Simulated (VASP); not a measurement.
# BaTe (Pm-3m) in VASP: settings compared

One crystal, BaTe, is run at these levels: PBE, PBE0; tasks: G0W0 quasiparticle levels, band structure.

All numbers are computed with VASP 6.6.1; they aren't measurements. Logs are shortened: lines on timing, memory, paths and dates and some standing lists are left out, and cuts for length are marked.

**1. Starting point**

It takes space group Pm-3m (No. 221, cubic). Conventional cell: a = 4.262 Å, b = 4.262 Å, c = 4.262 Å, α = 90.00°, β = 90.00°, γ = 90.00°. Around Ba (site symmetry m-3m) lie 8 Te at 3.69 Å. Te (site symmetry m-3m) is surrounded by 8 Ba at 3.69 Å.

The cell comes from a database or a generator and needn't be the stable form of this composition.

**2. G0W0 quasiparticle levels, PBE**

Contents of POSCAR:

```
BaTe
1.0
    4.2624660000      0.0000000000      0.0000000000
    0.0000000000      4.2624660000      0.0000000000
    0.0000000000      0.0000000000      4.2624660000
Ba Te
1 1
Direct
    0.0000000000      0.0000000000      0.0000000000
    0.5000000000      0.5000000000      0.5000000000
```

Contents of INCAR.step1:

```
ALGO = Normal ; EDIFF = 1E-8
ENCUT = 450 ; GGA = PE
ISMEAR = 0 ; LASPH = T
LCHARG = F ; LREAL = F
LWAVE = T ; NELM = 100
PREC = Accurate ; SIGMA = 0.01
```

Contents of INCAR.step2:

```
ALGO = Exact ; EDIFF = 1E-8
ENCUT = 450 ; GGA = PE
ISMEAR = 0 ; ISTART = 1
LASPH = T ; LCHARG = F
LOPTICS = T ; LREAL = F
LWAVE = T ; NBANDS = 210
NELM = 1 ; PREC = Accurate
SIGMA = 0.01
```

Contents of INCAR.step3:

```
ALGO = EVGW0 ; EDIFF = 1E-8
ENCUT = 450 ; ENCUTGW = 110
GGA = PE ; ISMEAR = 0
ISTART = 1 ; LASPH = T
LCHARG = F ; LREAL = F
LWAVE = F ; NBANDS = 210
NBANDSGW = 16 ; NELMGW = 1
NOMEGA = 50 ; PREC = Accurate
PRECFOCK = Fast ; SIGMA = 0.01
```

Contents of KPOINTS:

```
k-points
0
Gamma
  4 4 4
```

Potentials or basis: VASP PAW PBE potentials, release 64 (Ba_sv_GW, Te_GW).

The run is started by

```sh
$ cat potpaw_PBE.64/Ba_sv_GW/POTCAR potpaw_PBE.64/Te_GW/POTCAR > POTCAR
$ cp INCAR.step1 INCAR
$ mpirun -np 1 vasp_std > vasp.out
$ cp INCAR.step2 INCAR
$ mpirun -np 1 vasp_std > vasp.out
$ cp INCAR.step3 INCAR
$ mpirun -np 1 vasp_std > vasp.out
```

OUTCAR:

```text
EDIFF = 1E-8
   ENCUT = 450
   ENCUTGW = 110
   GGA = PE
   ISMEAR = 0
   ISTART = 1
   LASPH = T
   LREAL = F
   NELMGW = 1
   PREC = Accurate
   PRECFOCK = Fast

 ion  position               nearest neighbor table
   1  0.000  0.000  0.000-
   2  0.500  0.500  0.500-

  LATTYP: Found a simple cubic cell.
 ALAT       =     4.2624660000

  Lattice vectors:

 A1 = (   4.2624660000,   0.0000000000,   0.0000000000)
 A2 = (   0.0000000000,   4.2624660000,   0.0000000000)
 A3 = (   0.0000000000,   0.0000000000,   4.2624660000)

Analysis of symmetry for initial positions (statically):
=====================================================================
 Subroutine PRICEL returns:
 Original cell was already a primitive cell.

 Routine SETGRP: Setting up the symmetry group for a
 simple cubic supercell.

 Subroutine GETGRP returns: Found 48 space group operations
 (whereof 48 operations were pure point group operations)
 out of a pool of 48 trial point group operations.

The static configuration has the point symmetry O_h .

Analysis of symmetry for dynamics (positions and initial velocities):
=====================================================================
 Subroutine PRICEL returns:
 Original cell was already a primitive cell.

 Routine SETGRP: Setting up the symmetry group for a
 simple cubic supercell.

 Subroutine GETGRP returns: Found 48 space group operations
 (whereof 48 operations were pure point group operations)
 out of a pool of 48 trial point group operations.

The dynamic configuration has the point symmetry O_h .

 Subroutine INISYM returns: Found 48 space group operations
 (whereof 48 operations are pure point group operations),
 and found     1 'primitive' translations

----------------------------------------------------------------------------------------

                                     Primitive cell

  volume of cell :      77.4431

  direct lattice vectors                    reciprocal lattice vectors
     4.262466000  0.000000000  0.000000000     0.234605977  0.000000000  0.000000000
     0.000000000  4.262466000  0.000000000     0.000000000  0.234605977  0.000000000
     0.000000000  0.000000000  4.262466000     0.000000000  0.000000000  0.234605977

  length of vectors
     4.262466000  4.262466000  4.262466000     0.234605977  0.234605977  0.234605977

  position of ions in fractional coordinates (direct lattice)
     0.000000000  0.000000000  0.000000000
     0.500000000  0.500000000  0.500000000

  ion indices of the primitive-cell ions
   primitive index   ion index
                 1           1
                 2           2

----------------------------------------------------------------------------------------

 KPOINTS: k-points

Automatic generation of k-mesh.
 Grid dimensions read from file:
 generate k-points for:    4    4    4

 Generating k-lattice:

  Cartesian coordinates                     Fractional coordinates (reciprocal lattice)
     0.058651494  0.000000000  0.000000000     0.250000000  0.000000000  0.000000000
     0.000000000  0.058651494  0.000000000     0.000000000  0.250000000  0.000000000
     0.000000000  0.000000000  0.058651494     0.000000000  0.000000000  0.250000000

  Length of vectors
     0.058651494  0.058651494  0.058651494

  Shift w.r.t. Gamma in fractional coordinates (k-lattice)
     0.000000000  0.000000000  0.000000000

 Subroutine IBZKPT returns following result:
 ===========================================

 Found     10 irreducible k-points:

 Following reciprocal coordinates:
            Coordinates               Weight
  0.000000  0.000000  0.000000      1.000000
  0.250000  0.000000  0.000000      6.000000
  0.500000  0.000000  0.000000      3.000000
  0.250000  0.250000  0.000000     12.000000
  0.500000  0.250000  0.000000     12.000000
  0.500000  0.500000  0.000000      3.000000
  0.250000  0.250000  0.250000      8.000000
  0.500000  0.250000  0.250000     12.000000
  0.500000  0.500000  0.250000      6.000000
  0.500000  0.500000  0.500000      1.000000
   k-points           NKPTS =     10   k-points in BZ     NKDIM =     64   number of bands    NBANDS=    210
   number of dos      NEDOS =    301   number of ions     NIONS =      2
   total plane-waves  NPLWV =  27000
   dimension x,y,z NGX =    30 NGY =   30 NGZ =   30
   dimension x,y,z NGXF=    60 NGYF=   60 NGZF=   60
   ions per type =               1   1
   NGX,Y,Z   is equivalent  to a cutoff of  11.70, 11.70, 11.70 a.u.
   NGXF,Y,Z  is equivalent  to a cutoff of  23.40, 23.40, 23.40 a.u.
 SYSTEM =  unknown system
   PREC   = accura    normal or accurate (medium, high low for compatibility)
   ISTART =      1    job   : 0-new  1-cont  2-samecut
   ICHARG =      0    charge: 1-file 2-atom 10-const
   ISPIN  =      1    spin polarized calculation?
   LNONCOLLINEAR =      F non collinear calculations
   LSORBIT =      F    spin-orbit coupling
   LASPH  =      T    aspherical Exc in radial PAW
   ENCUT  =  450.0 eV  33.07 Ry    5.75 a.u.   7.37  7.37  7.37*2*pi/ulx,y,z
   NELM   =     60;   NELMIN=  2; NELMDL=  0     # of ELM steps
   EDIFF  = 0.1E-07   stopping-criterion for ELM
   LREAL  =      F    real-space projection
   EDIFFG = 0.1E-06   stopping-criterion for IOM
   NSW    =      0    number of steps for IOM
   IBRION =     -1    ionic relax: 0-MD 1-quasi-New 2-CG
   NFREE  =      0    steps in history (QN), initial steepest desc. (CG)
   ISIF   =      0    stress and relaxation
   ISYM   =      3    0-nonsym 1-usesym 2-fastsym
   POTIM  = 0.5000    time-step for ionic-motion
   TEBEG  =    0.0;   TEEND  =   0.0 temperature during run
   PSTRESS=    0.0 pullay stress
   NELECT =      16.0000    total number of electrons
   NUPDOWN=      -1.0000    fix difference up-down
   EMIN   =  10.00;   EMAX   =-10.00  energy-range for DOS
   EFERMI =   0.00;   METHOD = LEGACY
   ISMEAR =     0;   SIGMA  =   0.01  broadening in eV -4-tet -1-fermi 0-gaus
   EFERMI_NEDOS =   21; number of points for ismear=-14 and -15
   IALGO  =     38    algorithm
   IMIX   =      4    mixing-type and parameters
     AMIX     =   0.40;   BMIX     =  1.00
     AMIX_MAG =   1.60;   BMIX_MAG =  1.00
  volume/ion in A,a.u.               =      38.72       261.31
  Fermi-wavevector in a.u.,A,eV,Ry     =   0.967804  1.828884 12.743813  0.936644
  Thomas-Fermi vector in A             =   2.097720
   LORBIT       =      0    0 simple, 1 ext, 2 COOP (PROOUT), +10 PAW based schemes
   GGA     = PE    functional components
   LHFCALC =     T    Hartree Fock is set to
   PRECFOCK=fast      Normal, Fast or Accurate (Low or Medium for compatibility)
   ENCUT4O =  -1.0   cutoff for four orbital integrals eV
   NKREDX  =     1    reduce k-point grid by
   NKREDY  =     1    reduce k-point grid by
   NKREDZ  =     1    reduce k-point grid by
   AEXX    =    1.0000 exact exchange contribution
   HFSCREEN=    0.0000 screening length (either q_TF or 0.3 A-1)
   HFSCREENC=   0.0000 screening length for correlation (either q_TF or 0.3 A-1)
   ENCUTFOCK=  -1.0 apply spherical cutoff to Coloumb kernel
   IVDW    =     0    specifies the selected vdW correction
   LEPSILON=     F    determine dielectric tensor
   LRPA    =     F    only Hartree local field effects (RPA)
   LRPAFORCE           =     F    calculate RPA forces
   ENCUTGW             = 110.0    cutoff for response function in eV
   ENCUTGWSOFT         =  88.0    soft cutoff for Coulomb kernel in GW response function in eV
   ENCUTLF             =  -1.0    cutoff for local field effects
   NELMGW              =     1    number of iterations in solving QP/BSE equation
   NELMHF              =     1    number of iterations in the inner HF iteration
   NKREDLFX            =     1    NKREDLFY  =   1   NKREDLFZ  =   1
 non-spin polarized calculation
 Gauss-broadening in eV      SIGMA  =   0.01
  energy-cutoff  :      450.00
  volume of cell :       77.44
 maximum number of plane-waves:      1743
 NGX is ok and might be reduce to    30
  NGX = 16; NGY = 16; NGZ = 16
   NGX = 15   NGY = 15   NGZ = 15
 maximum number of plane-waves:       216

 QP shifts <psi_nk| G(iteration)W_0 |psi_nk>: iteration 1
 for sc-GW calculations column KS-energies equals QP-energies in previous step
 and V_xc(KS)=  KS-energies - (<T + V_ion + V_H > + <T+V_H+V_ion>^1  + <V_x>^1)

 k-point   1 :       0.0000    0.0000    0.0000
  band No.  KS-energies  QP-energies   sigma(KS)   V_xc(KS)     V^pw_x(r,r')   Z            occupation Imag(sigma)

      1     -22.9082     -23.3034     -15.8373     -15.1576     -24.3653       0.5814       2.0000       1.1653
      2      -7.9447      -9.0267     -15.4311     -13.8941     -18.9553       0.7040       2.0000       0.3414
      3      -7.9447      -9.0267     -15.4311     -13.8941     -18.9553       0.7040       2.0000       0.3414
      4      -7.9447      -9.0267     -15.4311     -13.8941     -18.9553       0.7040       2.0000       0.3414
      5      -5.1707      -5.7621     -11.8008     -10.9215     -17.0799       0.6726       2.0000       1.1087
      6       4.7816       4.1146     -11.3267     -10.4402     -12.5154       0.7525       2.0000       0.1260
[... 8 lines left out ...]
     15      12.0319      14.9780      -8.5729     -12.6654      -2.2947       0.7199       0.0000      -0.2905
     16      12.0319      14.9780      -8.5729     -12.6654      -2.2947       0.7199       0.0000      -0.2905

 k-point   2 :       0.2500    0.0000    0.0000
  band No.  KS-energies  QP-energies   sigma(KS)   V_xc(KS)     V^pw_x(r,r')   Z            occupation Imag(sigma)

      1     -22.8950     -23.2887     -15.8471     -15.1713     -24.3713       0.5827       2.0000       1.1609
      2      -8.2392      -9.2835     -14.9712     -13.4644     -18.7761       0.6930       2.0000       0.4368
      3      -7.9196      -8.9979     -15.4546     -13.9241     -18.9640       0.7045       2.0000       0.3340
      4      -7.9196      -8.9979     -15.4546     -13.9241     -18.9640       0.7045       2.0000       0.3340
      5      -4.8010      -5.3976     -12.2271     -11.3553     -17.1818       0.6843       2.0000       0.9960
      6       2.9160       2.1949     -10.3857      -9.4050     -11.9402       0.7353       2.0000       0.1740
[... 8 lines left out ...]
     15      10.6372      11.7531      -8.0391      -9.5173      -3.1044       0.7549       0.0000      -0.2417
     16      12.3171      15.1603      -9.0236     -12.9962      -2.7884       0.7157       0.0000      -0.3154

 k-point   3 :       0.5000    0.0000    0.0000
  band No.  KS-energies  QP-energies   sigma(KS)   V_xc(KS)     V^pw_x(r,r')   Z            occupation Imag(sigma)

      1     -22.8820     -23.2741     -15.8564     -15.1852     -24.3774       0.5842       2.0000       1.1564
      2      -8.4913      -9.5108     -14.6574     -13.1724     -18.6596       0.6866       2.0000       0.5004
      3      -7.8944      -8.9691     -15.4784     -13.9550     -18.9712       0.7055       2.0000       0.3252
      4      -7.8944      -8.9691     -15.4784     -13.9550     -18.9712       0.7055       2.0000       0.3252
      5      -4.4323      -5.0184     -12.5671     -11.7244     -17.2607       0.6955       2.0000       0.9074
      6       1.8194       1.0295     -10.1286      -9.0353     -12.2199       0.7225       2.0000       0.2536
[... 114 lines left out ...]
      1     -22.8457     -23.2426     -15.8961     -15.2222     -24.3943       0.5888       2.0000       1.1480
      2      -8.2523      -9.3379     -15.1164     -13.5630     -18.7327       0.6988       2.0000       0.3686
      3      -8.2523      -9.3379     -15.1164     -13.5630     -18.7327       0.6988       2.0000       0.3686
      4      -8.0395      -9.1152     -15.3267     -13.7974     -18.8530       0.7034       2.0000       0.3328
      5      -4.4445      -4.9972     -12.1245     -11.3235     -17.0867       0.6901       2.0000       0.9956
      6       2.6878       1.9189     -10.6530      -9.6012     -12.4785       0.7310       2.0000       0.1940
[... 8 lines left out ...]
     15      11.8065      13.8729      -8.7509     -11.5758      -2.9009       0.7315       0.0000      -0.3460
     16      12.0984      12.7100      -9.4991     -10.3196      -4.4298       0.7454       0.0000      -0.4145

 k-point  10 :       0.5000    0.5000    0.5000
  band No.  KS-energies  QP-energies   sigma(KS)   V_xc(KS)     V^pw_x(r,r')   Z            occupation Imag(sigma)

      1     -22.8338     -23.2319     -15.9096     -15.2339     -24.4002       0.5892       2.0000       1.1445
      2      -8.2117      -9.2845     -15.1549     -13.6191     -18.7319       0.6985       2.0000       0.3434
      3      -8.2117      -9.2845     -15.1549     -13.6191     -18.7319       0.6985       2.0000       0.3434
      4      -8.2117      -9.2845     -15.1549     -13.6191     -18.7319       0.6985       2.0000       0.3434
      5      -4.2482      -4.7845     -12.2344     -11.4626     -17.1041       0.6948       2.0000       0.9658
      6       2.3023       1.5211     -10.4140      -9.3397     -12.3569       0.7271       2.0000       0.2207
[... 8 lines left out ...]
     15      11.5350      12.2528     -10.2099     -11.1858      -4.9835       0.7355       0.0000      -0.4468
     16      11.5350      12.2528     -10.2099     -11.1858      -4.9835       0.7355       0.0000      -0.4468
```

Run time: 5.4 min. Hardware: 1 thread of Intel Xeon Platinum 8488C (Sapphire Rapids), shared host; peak memory 0.94 GiB.

What came out:

```yaml
Band_gap_on_the_k_mesh_mean-field_level: 0.86 eV, indirect (least direct gap 1.06 eV)
Quasiparticle_gap: 1.67 eV
Least_direct_quasiparticle_gap: 1.86 eV
```

Caveat: screening cutoff and mesh are small and nothing is extrapolated, so the quasiparticle values aren't converged; spin-orbit coupling is left out, which moves the levels of the heavy elements.

[end of part 1 of 2]

Follow-up:

There is a warning in the output of one of the VASP runs behind these results (BaTe, GW on PBE, 4×4×4 mesh):

```
Automatic setting of frequency mesh for GW failed. Frequency mesh
properly not suitable for determining QP energies. Consider
increasing number of kpoints.
```

The frequency grid, with NOMEGA = 50 and OMEGAMAX left to VASP, is too coarse for a Kohn–Sham gap of 0.86 eV. The warning speaks of k-points, but it appears when OMEGAMAX/NOMEGA is more than about half the Kohn–Sham gap, and a denser frequency grid ends it on the same k mesh.

So the calculation was run again with these lines in the INCAR, and nothing else changed:

```
NOMEGA = 96
OMEGAMAX = 30
```

The warning no longer appears. A third run, with NOMEGA = 192, tests whether that is enough.

|  | first run | second run | third run |
| --- | --- | --- | --- |
| quasiparticle gap (eV) | 1.67 | 1.64 | 1.61 |
| least direct quasiparticle gap (eV) | 1.86 | 1.83 | 1.80 |

The gap is not yet settled: the two finer grids differ by 0.03 eV. VASP's default broadening (CSHIFT) shrinks with the grid's spacing, so finer grids also sharpen the poles, and the three values, 1.61 to 1.67 eV, show the uncertainty from this source. The k mesh, the bands and the response cutoff are unchanged, so this says nothing about their convergence.

All runs used VASP 6.6.1, the later ones in a build with local bug fixes that don't change this comparison. The second took 6.4 min on one core of an Intel Xeon Platinum 8259CL, on a shared host.
